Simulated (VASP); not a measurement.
# Ga3AsP2 (P3m1) in VASP: dielectric tensor with r2SCAN

Aim: the dielectric tensor of Ga3AsP2 with r2SCAN.

All numbers are computed with VASP 6.6.1; they aren't measurements. Logs are shortened: lines on timing, memory, paths and dates and some standing lists are left out, and cuts for length are marked.

### 1 The cell of the first run

The structure is trigonal, space group P3m1 (No. 156). Conventional cell: a = 3.906 Å, b = 3.906 Å, c = 9.562 Å, α = 90.00°, β = 90.00°, γ = 120.00°. P (site symmetry 3m) has 4 Ga at 2.36 to 2.38 Å within 3.1 Å. Within 3.1 Å of P (site symmetry 3m) lie 4 Ga at 2.36 to 2.38 Å. Within 3.2 Å of As (site symmetry 3m) lie 4 Ga at 2.41 to 2.45 Å. Within 3.1 Å of Ga (site symmetry 3m) lie 4 P at 2.36 to 2.38 Å. Within 3.1 Å of Ga (site symmetry 3m) lie 3 P at 2.38 Å and 1 As at 2.45 Å. Ga (site symmetry 3m) has 1 P at 2.36 Å and 3 As at 2.41 Å within 3.1 Å.

### 2 Dielectric tensor, r2SCAN

File INCAR:

```
SYSTEM = Ga3AsP2
ALGO = Normal ; EDIFF = 1E-8
ENCUT = 520 ; ISIF = 2
ISMEAR = 0 ; KPAR = 4
LASPH = .True. ; LCALCEPS = .True.
LCHARG = .False. ; LMIXTAU = .True.
LREAL = .False. ; LWAVE = .False.
METAGGA = R2SCAN ; NELM = 100
PREC = Accurate ; SIGMA = 0.01
```

File KPOINTS:

```
k-points
0
Gamma
  6 6 2
  0 0 0
```

File POSCAR:

```
Ga3AsP2
1.0
    3.9059637242      0.0000000000      0.0000000000
   -1.9529818621      3.3826638115      0.0000000000
    0.0000000000      0.0000000000      9.5621795860
P As Ga
2 1 3
Direct
    0.0000000000      0.0000000000      0.0030602822
    0.3333333333      0.6666666667      0.3305233902
    0.6666666667      0.3333333333      0.6663422599
    0.3333333333      0.6666666667      0.0832499794
    0.6666666667      0.3333333333      0.4103402512
    0.0000000000      0.0000000000      0.7564838371
```

Potentials or basis: VASP PAW PBE potentials, release 64 (P, As, Ga_d).

Command:

```bash
$ cat potpaw_PBE.64/P/POTCAR potpaw_PBE.64/As/POTCAR potpaw_PBE.64/Ga_d/POTCAR > POTCAR
$ mpirun -np 4 vasp_std > vasp.out
```

OUTCAR:

```text
SYSTEM = Ga3AsP2
   EDIFF = 1E-8
   ENCUT = 520
   ISIF = 2
   ISMEAR = 0
   LASPH = .True.
   LREAL = .False.
   METAGGA = R2SCAN
   NELM = 100
   PREC = Accurate

 ion  position               nearest neighbor table
   1  0.000  0.000  0.003-   6 2.36   4 2.38   4 2.38   4 2.38
   2  0.333  0.667  0.331-   4 2.36   5 2.38   5 2.38   5 2.38
   3  0.667  0.333  0.666-   6 2.41   6 2.41   6 2.41   5 2.45
   4  0.333  0.667  0.083-   2 2.36   1 2.38   1 2.38   1 2.38
   5  0.667  0.333  0.410-   2 2.38   2 2.38   2 2.38   3 2.45
   6  0.000  0.000  0.756-   1 2.36   3 2.41   3 2.41   3 2.41

  LATTYP: Found a hexagonal cell.
 ALAT       =     3.9059637242
 C/A-ratio  =     2.4480973868

  Lattice vectors:

 A1 = (   3.9059637242,   0.0000000000,   0.0000000000)
 A2 = (  -1.9529818621,   3.3826638115,   0.0000000000)
 A3 = (   0.0000000000,   0.0000000000,   9.5621795860)

Analysis of symmetry for initial positions (statically):
=====================================================================
 Subroutine PRICEL returns:
 Original cell was already a primitive cell.

 Routine SETGRP: Setting up the symmetry group for a
 hexagonal supercell.

 Subroutine GETGRP returns: Found  6 space group operations
 (whereof  6 operations were pure point group operations)
 out of a pool of 24 trial point group operations.

The static configuration has the point symmetry C_3v.

Analysis of symmetry for dynamics (positions and initial velocities):
=====================================================================
 Subroutine PRICEL returns:
 Original cell was already a primitive cell.

 Routine SETGRP: Setting up the symmetry group for a
 hexagonal supercell.

 Subroutine GETGRP returns: Found  6 space group operations
 (whereof  6 operations were pure point group operations)
 out of a pool of 24 trial point group operations.

The dynamic configuration has the point symmetry C_3v.

 Subroutine INISYM returns: Found  6 space group operations
 (whereof  6 operations are pure point group operations),
 and found     1 'primitive' translations

----------------------------------------------------------------------------------------

                                     Primitive cell

  volume of cell :     126.3409

  direct lattice vectors                    reciprocal lattice vectors
     3.905963724  0.000000000  0.000000000     0.256018763  0.147812502  0.000000000
    -1.952981862  3.382663812  0.000000000     0.000000000  0.295625003  0.000000000
     0.000000000  0.000000000  9.562179586     0.000000000  0.000000000  0.104578668

  length of vectors
     3.905963724  3.905963724  9.562179586     0.295625003  0.295625003  0.104578668

  position of ions in fractional coordinates (direct lattice)
     0.000000000  0.000000000  0.003060282
     0.333333333  0.666666667  0.330523390
     0.666666667  0.333333333  0.666342260
     0.333333333  0.666666667  0.083249979
     0.666666667  0.333333333  0.410340251
     0.000000000  0.000000000  0.756483837

  ion indices of the primitive-cell ions
   primitive index   ion index
                 1           1
                 2           2
                 3           3
                 4           4
                 5           5
                 6           6

----------------------------------------------------------------------------------------

 KPOINTS: k-points

Automatic generation of k-mesh.
 Grid dimensions read from file:
 generate k-points for:    6    6    2

 Generating k-lattice:

  Cartesian coordinates                     Fractional coordinates (reciprocal lattice)
     0.042669794  0.024635417  0.000000000     0.166666667  0.000000000  0.000000000
     0.000000000  0.049270834  0.000000000     0.000000000  0.166666667  0.000000000
[... 43 lines left out ...]
   LSORBIT =      F    spin-orbit coupling
   LASPH  =      T    aspherical Exc in radial PAW
   ENCUT  =  520.0 eV  38.22 Ry    6.18 a.u.   7.26  7.26 17.78*2*pi/ulx,y,z
   NELM   =    100;   NELMIN=  2; NELMDL= -5     # of ELM steps
   EDIFF  = 0.1E-07   stopping-criterion for ELM
   LREAL  =      F    real-space projection
   EDIFFG = 0.1E-06   stopping-criterion for IOM
   NSW    =      0    number of steps for IOM
   IBRION =     -1    ionic relax: 0-MD 1-quasi-New 2-CG
   NFREE  =      0    steps in history (QN), initial steepest desc. (CG)
   ISIF   =      2    stress and relaxation
   ISYM   =      2    0-nonsym 1-usesym 2-fastsym
   POTIM  = 0.5000    time-step for ionic-motion
   TEBEG  =    0.0;   TEEND  =   0.0 temperature during run
   PSTRESS=    0.0 pullay stress
   NELECT =      54.0000    total number of electrons
   NUPDOWN=      -1.0000    fix difference up-down
   EMIN   =  10.00;   EMAX   =-10.00  energy-range for DOS
   EFERMI =   0.00;   METHOD = LEGACY
   ISMEAR =     0;   SIGMA  =   0.01  broadening in eV -4-tet -1-fermi 0-gaus
   EFERMI_NEDOS =   21; number of points for ismear=-14 and -15
   IALGO  =     38    algorithm
   IMIX   =      4    mixing-type and parameters
     AMIX     =   0.40;   BMIX     =  1.00
     AMIX_MAG =   1.60;   BMIX_MAG =  1.00
  volume/ion in A,a.u.               =      21.06       142.10
  Fermi-wavevector in a.u.,A,eV,Ry     =   1.233175  2.330363 20.690665  1.520721
  Thomas-Fermi vector in A             =   2.367916
   LORBIT       =      0    0 simple, 1 ext, 2 COOP (PROOUT), +10 PAW based schemes
   METAGGA = R2SCAN    functional components
   LHFCALC =     F    Hartree Fock is set to
   AEXX    =    0.0000 exact exchange contribution
   IVDW    =     0    specifies the selected vdW correction
   LEPSILON=     F    determine dielectric tensor
   LRPA    =     F    only Hartree local field effects (RPA)
   LRPA       =     F
 non-spin polarized calculation
 Gauss-broadening in eV      SIGMA  =   0.01
  energy-cutoff  :      520.00
  volume of cell :      126.34
 maximum number of plane-waves:      3456
 NGX is ok and might be reduce to    30
   NGX = 15   NGY = 15   NGZ = 35

 Total electronic dipole moment: p[elc]=(     0.03059     0.01718    -4.81443 ) |e| Angst

 number of electron      54.0000027 magnetization

 Free energy of the ion-electron system (eV)
  ---------------------------------------------------
  ext. energy  EPLUGINS =         0.00000000
  ---------------------------------------------------
  free energy    TOTEN  =       -69.86012344 eV

  energy without entropy =      -69.86012344  energy(sigma->0) =      -69.86012344

 E-fermi :   4.3318     XC(G=0): -10.4373

 val. band max:        4.2819348598   @ k =   0.0000   0.0000   0.0000
 cond. band min:   10000.0000000000   @ k =   0.0000   0.0000   0.0000
 fundamental gap:   9995.7180651402
 Fermi energy:         4.3318380450

 k-point     1 :       0.0000    0.0000    0.0000
  band No.  band energies     occupation
      1     -11.0325      2.00000
      2     -10.9899      2.00000
      3     -10.9588      2.00000
      4     -10.9588      2.00000
      5     -10.9332      2.00000
      6     -10.9332      2.00000
[... 829 lines left out ...]
     31   10000.0000      0.00000
     32   10000.0000      0.00000

 [... further k-points ...]

------------------------ aborting loop because EDIFF is reached ----------------------------------------

            Ionic dipole moment: p[ion]=(     0.00000     0.00000    31.08275 ) |e| Angst

 Total electronic dipole moment: p[elc]=(    -0.02977     0.01719    -4.75380 ) |e| Angst

 MACROSCOPIC STATIC DIELECTRIC TENSOR (including local field effects)
 ------------------------------------------------------
           9.642955     0.000000     0.000000
           0.000000     9.642955    -0.000000
           0.000000    -0.000000     9.687209
 ------------------------------------------------------

 PIEZOELECTRIC TENSOR (including local field effects) (e Angst)
          XX          YY          ZZ          XY          YZ          ZX
  --------------------------------------------------------------------------------
  x    -0.00000     0.00000     0.00000    -5.11157     0.00000     3.60492
  y    -5.11157     5.11157     0.00000     0.00000     3.60492     0.00000
  z     3.65035     3.65035    -7.18344     0.00000     0.00000     0.00000

 PIEZOELECTRIC TENSOR (including local field effects) (C/m^2)
          XX          YY          ZZ          XY          YZ          ZX
  --------------------------------------------------------------------------------
  x    -0.00000     0.00000     0.00000    -0.64822     0.00000     0.45715
  y    -0.64822     0.64822     0.00000     0.00000     0.45715     0.00000
  z     0.46291     0.46291    -0.91096     0.00000     0.00000     0.00000

 BORN EFFECTIVE CHARGES (including local field effects) (in |e|, cummulative output)
 ---------------------------------------------------------------------------------
 ion    1
    1    -2.26147     0.00000     0.00000
    2     0.00000    -2.26147     0.00000
    3     0.00000     0.00000    -2.22828
 ion    2
    1    -2.23863     0.00000    -0.00000
    2     0.00000    -2.23863     0.00000
    3     0.00000     0.00000    -2.29339
 ion    3
    1    -1.97513     0.00000     0.00000
    2     0.00000    -1.97513    -0.00000
    3     0.00000    -0.00000    -1.94342
 ion    4
    1     2.22347     0.00000     0.00000
    2     0.00000     2.22347     0.00000
    3     0.00000    -0.00000     2.26137
 ion    5
    1     2.16440     0.00000     0.00000
    2     0.00000     2.16440     0.00000
    3     0.00000    -0.00000     2.21806
 ion    6
    1     2.08735     0.00000     0.00000
    2     0.00000     2.08735     0.00000
    3     0.00000    -0.00000     1.98566

  FORCE on cell =-STRESS in cart. coord.  units (eV):
  Direction    XX          YY          ZZ          XY          YZ          ZX
  --------------------------------------------------------------------------------------
  -------------------------------------------------------------------------------------
  Total        0.0127693      0.0127693     -0.0410752      0.0000000      0.0000000      0.0000000
  in kB        0.1619326      0.1619326     -0.5208903      0.0000000      0.0000000      0.0000000
  external PRESSURE =      -0.0656750 kB  Pullay stress =       0.0000000 kB

 VOLUME and BASIS-vectors are now :
 -----------------------------------------------------------------------------
  energy-cutoff  :      520.00
  volume of cell :      126.34
      direct lattice vectors                 reciprocal lattice vectors
     3.905963724  0.000000000  0.000000000     0.256018763  0.147812502  0.000000000
    -1.952981862  3.382663812  0.000000000     0.000000000  0.295625003  0.000000000
     0.000000000  0.000000000  9.562179586     0.000000000  0.000000000  0.104578668

 POSITION                                       TOTAL-FORCE (eV/Angst)
 -----------------------------------------------------------------------------------
      0.00000      0.00000      0.02926        -0.000000     -0.000000      0.000544
     -0.00000      2.25511      3.16052        -0.000000     -0.000000     -0.004882
      1.95298      1.12755      6.37168        -0.000000     -0.000000     -0.004033
     -0.00000      2.25511      0.79605         0.000000      0.000000      0.004053
      1.95298      1.12755      3.92375        -0.000000      0.000000     -0.014461
      0.00000      0.00000      7.23363         0.000000      0.000000      0.018780
 -----------------------------------------------------------------------------------
    total drift:                               -0.000034      0.000021     -0.007815

  FREE ENERGIE OF THE ION-ELECTRON SYSTEM (eV)
  ---------------------------------------------------
  free  energy   TOTEN  =       -69.8601234396 eV

  energy  without entropy=      -69.8601234396  energy(sigma->0) =      -69.86012344
```

It took 43 min on 4 MPI ranks of Intel Xeon Platinum 8375C at 2.90GHz (Ice Lake), shared host; peak memory 0.78 GiB.

What came out:

- Band gap on the k mesh: 1.62 eV (least direct gap 1.70 eV)
- Electronic dielectric tensor (diagonal): 9.64, 9.64, 9.69
- Born charges (mean of the diagonal): P -2.25, -2.26; As -1.96; Ga +2.24, +2.18, +2.05 e

Electronic dielectric tensor:
```
9.64 0.00 0.00
0.00 9.64 0.00
0.00 0.00 9.69
```

Born effective charge tensors (e):
atom 1, P
```
-2.26  0.00  0.00
 0.00 -2.26  0.00
 0.00  0.00 -2.23
```
atom 2, P
```
-2.24  0.00  0.00
 0.00 -2.24  0.00
 0.00  0.00 -2.29
```
atom 3, As
```
-1.98  0.00  0.00
 0.00 -1.98  0.00
 0.00  0.00 -1.94
```
atom 4, Ga
```
2.22 0.00 0.00
0.00 2.22 0.00
0.00 0.00 2.26
```
atom 5, Ga
```
2.16 0.00 0.00
0.00 2.16 0.00
0.00 0.00 2.22
```
atom 6, Ga
```
2.09 0.00 0.00
0.00 2.09 0.00
0.00 0.00 1.99
```

Dipole moments of the cell (e·Å, modulo the quantum; the electronic one includes what the last applied field induces): ionic 0.000, 0.000, 31.083; electronic -0.030, 0.017, -4.754

Caveat: the PAW data sets were made with another functional, which shifts forces and pressure a little. A k mesh can miss the band edges.

Where the log of VASP gives a gap of about 10000 eV, its empty bands hold a placeholder energy. The results here don't use that gap.

Follow-up:

There is a warning in the output of the VASP run above:

```
One or more components of EFIELD_PEAD are too large for comfort. In
all probability, you are too near to the onset of Zener tunneling.
Possible SOLUTIONS:
) Choose a smaller electric field.
) Use a less dense grid of k-points.
```

The finite field is too strong for this gap and k mesh. Near the onset of Zener tunnelling the polarised state is no longer stable, and the response needn't be linear. A weaker field also needs a tight EDIFF, as the signal shrinks with it.

The run was repeated with this line in the INCAR, and nothing else changed:

```
EFIELD_PEAD = 0.002 0.002 0.002
```

The warning no longer appears.

|  | first run | second run |
| --- | --- | --- |
| electronic dielectric constant, mean of the diagonal | 9.66 | 9.65 |
| largest Born charge in size, mean of the diagonal (e) | 2.26 | 2.27 |

Here the values hardly move, which could only be known by checking.

Both runs used VASP 6.6.1, the later one in a build with local bug fixes. The second took 40 min on one core of an Intel Xeon 6975P-C, on a shared host.
